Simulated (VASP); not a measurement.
Set up this calculation in VASP 6.6.1, as the native input.

```
Task                            : G0W0 quasiparticle levels
Functional                      : PBE
Potentials or basis             : VASP PAW PBE potentials, release 64 (Ti_sv_GW, O_GW)
Cutoff                          : 500 eV
k mesh                          : 4 × 4 × 4
Occupations                     : gaussian, width 0.01 eV
Spin                            : no spin polarisation
Dipole correction               : no
GW scheme                       : G0W0
GW iterations                   : 1
Cutoff of the response function : 80
Frequency points                : 48
Empty bands                     : 44
Further INCAR settings          : ALGO = EVGW0; EDIFF = 1e-08; NBANDS = 56
```

TiO2:

```
Ti O
1.0
     0.00000    2.39683    2.39683
     2.39683    0.00000    2.39683
     2.39683    2.39683    0.00000
Ti O
1 2
Direct
  0.00000 0.00000 0.00000
  0.25000 0.25000 0.25000
  0.75000 0.75000 0.75000
```

The input as run:

POSCAR

```
TiO2
1.0
    0.0000000000      2.3968272558      2.3968272558
    2.3968272558      0.0000000000      2.3968272558
    2.3968272558      2.3968272558      0.0000000000
Ti O
1 2
Direct
    0.0000000000      0.0000000000      0.0000000000
    0.2500000000      0.2500000000      0.2500000000
    0.7500000000      0.7500000000      0.7500000000
```

INCAR.step1

```
SYSTEM = TiO2
PREC = Accurate
ENCUT = 500
EDIFF = 1E-8
ISMEAR = 0
SIGMA = 0.01
LREAL = .False.
LASPH = .True.
NELM = 100
ALGO = Normal
LWAVE = .True.
LCHARG = .False.
GGA = PE
```

INCAR.step2

```
SYSTEM = TiO2
PREC = Accurate
ENCUT = 500
EDIFF = 1E-8
ISMEAR = 0
SIGMA = 0.01
LREAL = .False.
LASPH = .True.
NELM = 1
ALGO = Exact
LWAVE = .True.
LCHARG = .False.
GGA = PE
NBANDS = 56
LOPTICS = .True.
ISTART = 1
```

INCAR.step3

```
SYSTEM = TiO2
PREC = Accurate
ENCUT = 500
EDIFF = 1E-8
ISMEAR = 0
SIGMA = 0.01
LREAL = .False.
LASPH = .True.
ALGO = EVGW0
LWAVE = .False.
LCHARG = .False.
GGA = PE
NELMGW = 1
NBANDS = 56
ENCUTGW = 80.0
NOMEGA = 48
PRECFOCK = Fast
ISTART = 1
NBANDSGW = 20
```

KPOINTS

```
regular mesh
0
Gamma
  4 4 4
  0 0 0
```

Potentials or basis: VASP PAW PBE potentials, release 64 (Ti_sv_GW, O_GW).

Command:

```bash
$ cat potpaw_PBE.64/Ti_sv_GW/POTCAR potpaw_PBE.64/O_GW/POTCAR > POTCAR
$ cp INCAR.step1 INCAR
$ mpirun -np 1 vasp_std > vasp.out
$ cp INCAR.step2 INCAR
$ mpirun -np 1 vasp_std > vasp.out
$ cp INCAR.step3 INCAR
$ mpirun -np 1 vasp_std > vasp.out
```

Results of the run:

* Band gap on the k mesh, mean-field level: 1.14 eV, indirect (least direct gap 1.85 eV)
* Quasiparticle gap: 2.53 eV
* Least direct quasiparticle gap: 3.25 eV

Caveat: the k points lie up to 0.57 Å⁻¹ apart; screening cutoff and mesh are small and nothing is extrapolated, so the quasiparticle values aren't converged.

Run time: 100 s on 1 thread of Intel Xeon 6975P-C, on a shared host, peak memory 0.24 GiB.

A closer look at the VASP input:

There is a warning in the output of the VASP run above:

```
Automatic setting of frequency mesh for GW failed. Frequency mesh
properly not suitable for determining QP energies. Consider
increasing number of kpoints.
```

The frequency grid, with NOMEGA = 48 and OMEGAMAX left to VASP, is too coarse for a Kohn–Sham gap of 1.14 eV. The warning speaks of k-points, but it appears when OMEGAMAX/NOMEGA is more than about half the Kohn–Sham gap, and a denser frequency grid ends it on the same k mesh.

The run was repeated with these lines in the INCAR, and nothing else changed:

```
NOMEGA = 96
OMEGAMAX = 30
```

The warning no longer appears. A third run, with NOMEGA = 192, tests whether that is enough.

|  | first run | second run | third run |
| --- | --- | --- | --- |
| quasiparticle gap (eV) | 2.53 | 2.31 | 2.26 |
| least direct quasiparticle gap (eV) | 3.25 | 2.98 | 2.94 |

The coarse grid made the gap 0.22 eV wider than the second run's. Refining further moves it by only 0.05 eV, so about 2.26 eV is the value to keep from these settings. The k mesh, the bands and the response cutoff are unchanged, so this says nothing about their convergence.

All runs used VASP 6.6.1, the later ones in a build with local bug fixes that don't change this comparison. The second took 91 s on one core of an Intel Xeon 6975P-C, on a shared host.
